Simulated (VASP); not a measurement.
GeSb2Te4:

```
CELL_PARAMETERS angstrom
8.40200 0.00000 0.00000
0.00000 8.40200 0.00000
0.00000 0.00000 3.12200
ATOMIC_POSITIONS crystal
Ge 0.00000 0.00000 0.00000
Sb 0.00000 0.50000 0.50000
Sb 0.50000 0.00000 0.50000
Te 0.74816 0.74816 0.00000
Te 0.25184 0.25184 0.00000
Te 0.74816 0.25184 0.00000
Te 0.25184 0.74816 0.00000
```

The cell was built by a generator and needn't be a form met in nature.

```yaml
Program: VASP 6.6.1
Task: relaxation of cell and atoms
Functional: PBE
Potentials_or_basis: VASP PAW PBE potentials, release 64 (Ge_d, Sb, Te)
Cutoff: 520 eV
k_mesh: 4 × 4 × 10
Occupations: gaussian, width 0.1 eV
Spin: no spin polarisation
```

At the start: pressure -0.1 GPa; volume 31.48 Å³/atom.

Question: Where does the relaxation end?

Answer: Over 11 steps the energy falls by 3.6 meV/atom and the volume is 30.99 Å³/atom (-1.6 %); space group P4/mmm (No. 123, to 0.05 Å).

Step by step:
| step | energy change (eV) | largest force (eV/Å) | pressure (GPa) | volume (Å³) |
| --- | --- | --- | --- | --- |
| 1 | 0.0000 | 0.0131 | -0.07 | 220.39 |
| 2 | -0.0184 | 0.0648 | -0.27 | 219.93 |
| 3 | -0.0184 | 0.0628 | -0.26 | 219.94 |
| 4 | -0.0204 | 0.0768 | 0.03 | 218.29 |
| 5 | -0.0205 | 0.0804 | 0.12 | 217.89 |
| 6 | -0.0221 | 0.0675 | 0.10 | 217.62 |
| 7 | -0.0249 | 0.0284 | 0.09 | 216.79 |
| 8 | -0.0218 | 0.0514 | 0.07 | 215.15 |
| 9 | -0.0253 | 0.0093 | 0.09 | 216.38 |
| 10 | -0.0252 | 0.0059 | -0.15 | 217.51 |
| 11 | -0.0254 | 0.0020 | 0.00 | 216.91 |

Final structure:
```
Ge Sb Te
1.0
     8.27736    0.00000    0.00000
     0.00000    8.27736    0.00000
     0.00000    0.00000    3.16582
Ge Sb Te
1 2 4
Cartesian
  0.0000 0.0000 0.0000
  0.0000 4.1387 1.5829
  4.1387 0.0000 1.5829
  6.1679 6.1679 0.0000
  2.1095 2.1095 0.0000
  6.1679 2.1095 0.0000
  2.1095 6.1679 0.0000
```

The PBE cell relaxation behind this (7 atoms in its input) needed 4.2 min on 4 MPI ranks of Intel Xeon 6975P-C (Granite Rapids). Launch command: `mpirun -np 4 vasp_std > vasp.out`. The host was shared with other jobs.

Refining the calculation:

The output of the VASP run above holds a warning:

```
Your highest band is occupied at some k-points! Unless you are
performing a calculation for an insulator or semiconductor, without
unoccupied bands, you have included TOO FEW BANDS!! Please increase
the parameter NBANDS in file INCAR to ensure that the highest band
is unoccupied at all k-points. It is always recommended to include
a few unoccupied bands to accelerate the convergence of
molecular-dynamics runs (even for insulators or semiconductors),
since the presence of unoccupied bands improves wavefunction
prediction and helps to suppress 'band-crossings'.
```

With 28 bands the highest one wasn't always empty. A run without an empty band can't tell whether further states should be occupied, and if they should, its results are off.

The run was repeated with this line in the INCAR, and nothing else changed:

```
NBANDS = 40
```

The warning no longer appears.

|  | first run | second run |
| --- | --- | --- |
| relaxed volume per atom (Å³) | 30.99 | 30.98 |
| relaxed length of the first cell vector (Å) | 8.277 | 8.276 |
| relaxed length of the third cell vector (Å) | 3.166 | 3.166 |

Here the values hardly move, which could only be known by checking.

Both runs used VASP 6.6.1, the later one in a build with local bug fixes. The second took 17 min on one core of an Intel Xeon 6975P-C, on a shared host.
